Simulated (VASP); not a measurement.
# CuCl (F-43m) in VASP: further runs

Runs on CuCl. Level: PBE. Tasks: G0W0 quasiparticle levels.

Everything below comes from runs of VASP 6.6.1. Logs are shortened: lines on timing, memory, paths and dates and some standing lists are left out, and cuts for length are marked.

### 1 The cell of the first run

The structure is cubic, space group F-43m (No. 216). Conventional cell: a = 5.420 Å, b = 5.420 Å, c = 5.420 Å, α = 90.00°, β = 90.00°, γ = 90.00°. Within 3.1 Å of Cu (site symmetry -43m) lie 4 Cl at 2.35 Å. Within 3.1 Å of Cl (site symmetry -43m) lie 4 Cu at 2.35 Å.

### 2 G0W0 quasiparticle levels, PBE

The input, POSCAR:

```
CuCl
1.0
    0.0000000000      2.7100000000      2.7100000000
    2.7100000000      0.0000000000      2.7100000000
    2.7100000000      2.7100000000      0.0000000000
Cu Cl
1 1
Direct
    0.0000000000      0.0000000000      0.0000000000
    0.2500000000      0.2500000000      0.2500000000
```

The input, INCAR.step1:

```
PREC     = Accurate       # precision mode
ENCUT    = 500            # plane-wave cutoff, eV
EDIFF    = 1E-8           # SCF threshold, eV
ISMEAR   = 0              # smearing method
SIGMA    = 0.01           # smearing width, eV
LREAL    = False          # projectors in reciprocal space
LASPH    = True           # aspherical terms in the spheres
NELM     = 60             # most SCF steps
ALGO     = Normal         # electronic algorithm
LWAVE    = True           # write WAVECAR
LCHARG   = False          # write CHGCAR
GGA      = PE             # functional
```

The input, INCAR.step2:

```
PREC     = Accurate       # precision mode
ENCUT    = 500            # plane-wave cutoff, eV
EDIFF    = 1E-8           # SCF threshold, eV
ISMEAR   = 0              # smearing method
SIGMA    = 0.01           # smearing width, eV
LREAL    = False          # projectors in reciprocal space
LASPH    = True           # aspherical terms in the spheres
NELM     = 1              # most SCF steps
ALGO     = Exact          # electronic algorithm
LWAVE    = True           # write WAVECAR
LCHARG   = False          # write CHGCAR
GGA      = PE             # functional
NBANDS   = 397            # bands
LOPTICS  = True           # frequency-dependent dielectric function
ISTART   = 1
```

The input, INCAR.step3:

```
PREC     = Accurate       # precision mode
ENCUT    = 500            # plane-wave cutoff, eV
EDIFF    = 1E-8           # SCF threshold, eV
ISMEAR   = 0              # smearing method
SIGMA    = 0.01           # smearing width, eV
LREAL    = False          # projectors in reciprocal space
LASPH    = True           # aspherical terms in the spheres
ALGO     = EVGW0          # electronic algorithm
LWAVE    = False          # write WAVECAR
LCHARG   = False          # write CHGCAR
GGA      = PE             # functional
NELMGW   = 1            
NBANDS   = 397            # bands
ENCUTGW  = 180.0          # cutoff of the response function
NOMEGA   = 48             # frequency points
PRECFOCK = Fast         
ISTART   = 1            
NBANDSGW = 17
```

The input, KPOINTS:

```
regular mesh
0
Gamma
  2 2 2
```

Potentials or basis: VASP PAW PBE potentials, release 64 (Cu_GW, Cl_GW).

Launch:

```bash
$ cat potpaw_PBE.64/Cu_GW/POTCAR potpaw_PBE.64/Cl_GW/POTCAR > POTCAR
$ cp INCAR.step1 INCAR
$ mpirun -np 1 vasp_std > vasp.out
$ cp INCAR.step2 INCAR
$ mpirun -np 1 vasp_std > vasp.out
$ cp INCAR.step3 INCAR
$ mpirun -np 1 vasp_std > vasp.out
```

OUTCAR:

```text
PREC = Accurate
   ENCUT = 500
   EDIFF = 1E-8
   ISMEAR = 0
   LREAL = False
   LASPH = True
   GGA = PE
   NELMGW = 1
   ENCUTGW = 180.0
   PRECFOCK = Fast
   ISTART = 1

 ion  position               nearest neighbor table
   1  0.000  0.000  0.000-   2 2.35   2 2.35   2 2.35   2 2.35
   2  0.250  0.250  0.250-   1 2.35   1 2.35   1 2.35   1 2.35

  LATTYP: Found a face centered cubic cell.
 ALAT       =     5.4200000000

  Lattice vectors:

 A1 = (   0.0000000000,   2.7100000000,   2.7100000000)
 A2 = (   2.7100000000,   0.0000000000,   2.7100000000)
 A3 = (   2.7100000000,   2.7100000000,   0.0000000000)

Analysis of symmetry for initial positions (statically):
=====================================================================
 Subroutine PRICEL returns:
 Original cell was already a primitive cell.

 Routine SETGRP: Setting up the symmetry group for a
 face centered cubic supercell.

 Subroutine GETGRP returns: Found 24 space group operations
 (whereof 24 operations were pure point group operations)
 out of a pool of 48 trial point group operations.

The static configuration has the point symmetry T_d .

Analysis of symmetry for dynamics (positions and initial velocities):
=====================================================================
 Subroutine PRICEL returns:
 Original cell was already a primitive cell.

 Routine SETGRP: Setting up the symmetry group for a
 face centered cubic supercell.

 Subroutine GETGRP returns: Found 24 space group operations
 (whereof 24 operations were pure point group operations)
 out of a pool of 48 trial point group operations.

The dynamic configuration has the point symmetry T_d .

 Subroutine INISYM returns: Found 24 space group operations
 (whereof 24 operations are pure point group operations),
 and found     1 'primitive' translations

----------------------------------------------------------------------------------------

                                     Primitive cell
[... 37 lines left out ...]

  Shift w.r.t. Gamma in fractional coordinates (k-lattice)
     0.000000000  0.000000000  0.000000000

 Subroutine IBZKPT returns following result:
 ===========================================

 Found      3 irreducible k-points:

 Following reciprocal coordinates:
            Coordinates               Weight
  0.000000  0.000000  0.000000      1.000000
  0.500000  0.000000  0.000000      4.000000
  0.500000  0.500000  0.000000      3.000000
   k-points           NKPTS =      3   k-points in BZ     NKDIM =      8   number of bands    NBANDS=    397
   number of dos      NEDOS =    301   number of ions     NIONS =      2
   total plane-waves  NPLWV =  21952
   dimension x,y,z NGX =    28 NGY =   28 NGZ =   28
   dimension x,y,z NGXF=    56 NGYF=   56 NGZF=   56
   ions per type =               1   1
   NGX,Y,Z   is equivalent  to a cutoff of  12.15, 12.15, 12.15 a.u.
   NGXF,Y,Z  is equivalent  to a cutoff of  24.29, 24.29, 24.29 a.u.
 SYSTEM =  unknown system
   PREC   = accura    normal or accurate (medium, high low for compatibility)
   ISTART =      1    job   : 0-new  1-cont  2-samecut
   ICHARG =      0    charge: 1-file 2-atom 10-const
   ISPIN  =      1    spin polarized calculation?
   LNONCOLLINEAR =      F non collinear calculations
   LSORBIT =      F    spin-orbit coupling
   LASPH  =      T    aspherical Exc in radial PAW
   ENCUT  =  500.0 eV  36.75 Ry    6.06 a.u.   6.99  6.99  6.99*2*pi/ulx,y,z
   NELM   =     60;   NELMIN=  2; NELMDL=  0     # of ELM steps
   EDIFF  = 0.1E-07   stopping-criterion for ELM
   LREAL  =      F    real-space projection
   EDIFFG = 0.1E-06   stopping-criterion for IOM
   NSW    =      0    number of steps for IOM
   IBRION =     -1    ionic relax: 0-MD 1-quasi-New 2-CG
   NFREE  =      0    steps in history (QN), initial steepest desc. (CG)
   ISIF   =      0    stress and relaxation
   ISYM   =      3    0-nonsym 1-usesym 2-fastsym
   POTIM  = 0.5000    time-step for ionic-motion
   TEBEG  =    0.0;   TEEND  =   0.0 temperature during run
   PSTRESS=    0.0 pullay stress
   NELECT =      18.0000    total number of electrons
   NUPDOWN=      -1.0000    fix difference up-down
   EMIN   =  10.00;   EMAX   =-10.00  energy-range for DOS
   EFERMI =   0.00;   METHOD = LEGACY
   ISMEAR =     0;   SIGMA  =   0.01  broadening in eV -4-tet -1-fermi 0-gaus
   EFERMI_NEDOS =   21; number of points for ismear=-14 and -15
   IALGO  =     38    algorithm
   IMIX   =      4    mixing-type and parameters
     AMIX     =   0.40;   BMIX     =  1.00
     AMIX_MAG =   1.60;   BMIX_MAG =  1.00
  volume/ion in A,a.u.               =      19.90       134.31
  Fermi-wavevector in a.u.,A,eV,Ry     =   1.256569  2.374571 21.483135  1.578966
  Thomas-Fermi vector in A             =   2.390271
   LORBIT       =      0    0 simple, 1 ext, 2 COOP (PROOUT), +10 PAW based schemes
   GGA     = PE    functional components
   LHFCALC =     T    Hartree Fock is set to
   PRECFOCK=fast      Normal, Fast or Accurate (Low or Medium for compatibility)
   ENCUT4O =  -1.0   cutoff for four orbital integrals eV
   NKREDX  =     1    reduce k-point grid by
   NKREDY  =     1    reduce k-point grid by
   NKREDZ  =     1    reduce k-point grid by
   AEXX    =    1.0000 exact exchange contribution
   HFSCREEN=    0.0000 screening length (either q_TF or 0.3 A-1)
   HFSCREENC=   0.0000 screening length for correlation (either q_TF or 0.3 A-1)
   ENCUTFOCK=  -1.0 apply spherical cutoff to Coloumb kernel
   IVDW    =     0    specifies the selected vdW correction
   LEPSILON=     F    determine dielectric tensor
   LRPA    =     F    only Hartree local field effects (RPA)
   LRPAFORCE           =     F    calculate RPA forces
   ENCUTGW             = 180.0    cutoff for response function in eV
   ENCUTGWSOFT         = 144.0    soft cutoff for Coulomb kernel in GW response function in eV
   ENCUTLF             =  -1.0    cutoff for local field effects
   NELMGW              =     1    number of iterations in solving QP/BSE equation
   NELMHF              =     1    number of iterations in the inner HF iteration
   NKREDLFX            =     1    NKREDLFY  =   1   NKREDLFZ  =   1
 non-spin polarized calculation
 Gauss-broadening in eV      SIGMA  =   0.01
  energy-cutoff  :      500.00
  volume of cell :       39.81
 maximum number of plane-waves:      1008
 NGX is ok and might be reduce to    28
  NGX = 16; NGY = 16; NGZ = 16
   NGX = 13   NGY = 13   NGZ = 13
 maximum number of plane-waves:       229

 QP shifts <psi_nk| G(iteration)W_0 |psi_nk>: iteration 1
 for sc-GW calculations column KS-energies equals QP-energies in previous step
 and V_xc(KS)=  KS-energies - (<T + V_ion + V_H > + <T+V_H+V_ion>^1  + <V_x>^1)

 k-point   1 :       0.0000    0.0000    0.0000
  band No.  KS-energies  QP-energies   sigma(KS)   V_xc(KS)     V^pw_x(r,r')   Z            occupation Imag(sigma)

      1     -13.7555     -14.3743     -15.8824     -14.9016     -24.1383       0.6309       2.0000       1.2937
      2      -1.7574      -2.5761     -16.5581     -15.2945     -21.7283       0.6479       2.0000       0.3465
      3      -1.7574      -2.5761     -16.5581     -15.2945     -21.7283       0.6479       2.0000       0.3465
      4      -1.7574      -2.5761     -16.5581     -15.2945     -21.7283       0.6479       2.0000       0.3465
      5       1.4424       0.7635     -20.0842     -18.9287     -28.5375       0.5875       2.0000       0.0791
      6       1.4424       0.7635     -20.0842     -18.9287     -28.5375       0.5875       2.0000       0.0791
[... 38 lines left out ...]
      3      -1.8512      -2.7674     -15.6907     -14.3146     -19.5791       0.6658       2.0000       0.2386
      4      -1.8512      -2.7674     -15.6907     -14.3146     -19.5791       0.6658       2.0000       0.2386
      5       1.3341       0.6553     -18.8595     -17.7128     -26.9422       0.5920       2.0000       0.1308
      6       1.5639       0.9032     -19.4838     -18.3824     -27.2896       0.5998       2.0000       0.0691
[... 9 lines left out ...]
     16      16.6390      17.0473     -11.8171     -12.4222      -5.8104       0.6749       0.0000      -0.4815
     17      16.6390      17.0473     -11.8171     -12.4222      -5.8104       0.6749       0.0000      -0.4815
```

OUTCAR.step1:

```text
PREC = Accurate
   ENCUT = 500
   EDIFF = 1E-8
   ISMEAR = 0
   LREAL = False
[... 246 lines left out ...]
      0.00000      0.00000      0.00000        -0.000000     -0.000000     -0.000000
      1.35500      1.35500      1.35500         0.000000      0.000000      0.000000
 -----------------------------------------------------------------------------------
    total drift:                               -0.000001     -0.000001     -0.000001

  FREE ENERGIE OF THE ION-ELECTRON SYSTEM (eV)
  ---------------------------------------------------
  free  energy   TOTEN  =        -5.8820964531 eV

  energy  without entropy=       -5.8820964531  energy(sigma->0) =       -5.88209645
```

OUTCAR.step2:

```text
PREC = Accurate
   ENCUT = 500
   EDIFF = 1E-8
   ISMEAR = 0
   LREAL = False
[... 604 lines left out ...]
     0.00000    51.47999    51.47999    51.47999    -0.00000    -0.00000     0.00000
     3.27917     9.58035     9.58035     9.58035    -0.00000     0.00000     0.00000
     6.55834     7.54550     7.54550     7.54550     0.00000    -0.00000     0.00000
     9.83751    -3.20995    -3.20995    -3.20995    -0.00000     0.00000    -0.00000
    13.11668    -0.63708    -0.63708    -0.63708    -0.00000     0.00000    -0.00000
    16.39585     0.20451     0.20451     0.20451    -0.00000     0.00000    -0.00000
[... 92 lines left out ...]
   321.35861     0.99238     0.99238     0.99238     0.00000     0.00000     0.00000
   324.63778     0.99255     0.99255     0.99255     0.00000     0.00000     0.00000
```

Run time: 24 s. Hardware: 1 thread of Intel Xeon 6975P-C (Granite Rapids), shared host; peak memory 0.26 GiB.

Results:

```
Quasiparticle gap                                   : 1.21 eV
Least direct quasiparticle gap                      : 1.21 eV
Band gap of the starting levels on the mesh         : 0.62 eV
Least direct gap of the starting levels on the mesh : 0.62 eV
```

Caveat: the k points lie up to 1.00 Å⁻¹ apart; screening cutoff and mesh are small and nothing is extrapolated, so the quasiparticle values aren't converged.

(Part 1 of 2 ends here.)

Checking the settings:

The output of one of the VASP runs behind these results (CuCl, GW on PBE, 2×2×2 mesh) holds a warning:

```
Automatic setting of frequency mesh for GW failed. Frequency mesh
properly not suitable for determining QP energies. Consider
increasing number of kpoints.
```

The frequency grid, with NOMEGA = 48 and OMEGAMAX left to VASP, is too coarse for a Kohn–Sham gap of 0.62 eV. The warning speaks of k-points, but it appears when OMEGAMAX/NOMEGA is more than about half the Kohn–Sham gap, and a denser frequency grid ends it on the same k mesh.

The run was repeated with these lines in the INCAR, all else as before:

```
NOMEGA = 112
OMEGAMAX = 30
```

The warning no longer appears. A third run, with NOMEGA = 208, tests whether that is enough.

|  | first run | second run | third run |
| --- | --- | --- | --- |
| quasiparticle gap (eV) | 1.21 | 1.16 | 1.08 |

The gap is not yet settled: the two finer grids differ by 0.08 eV. VASP's default broadening (CSHIFT) shrinks with the grid's spacing, so finer grids also sharpen the poles, and the three values, 1.08 to 1.21 eV, show the uncertainty from this source. The k mesh, the bands and the response cutoff are unchanged, so this says nothing about their convergence.

All runs used VASP 6.6.1, the later ones in a build with local bug fixes that don't change this comparison. The second took 29 s on one core of an Intel Xeon 6975P-C, on a shared host.
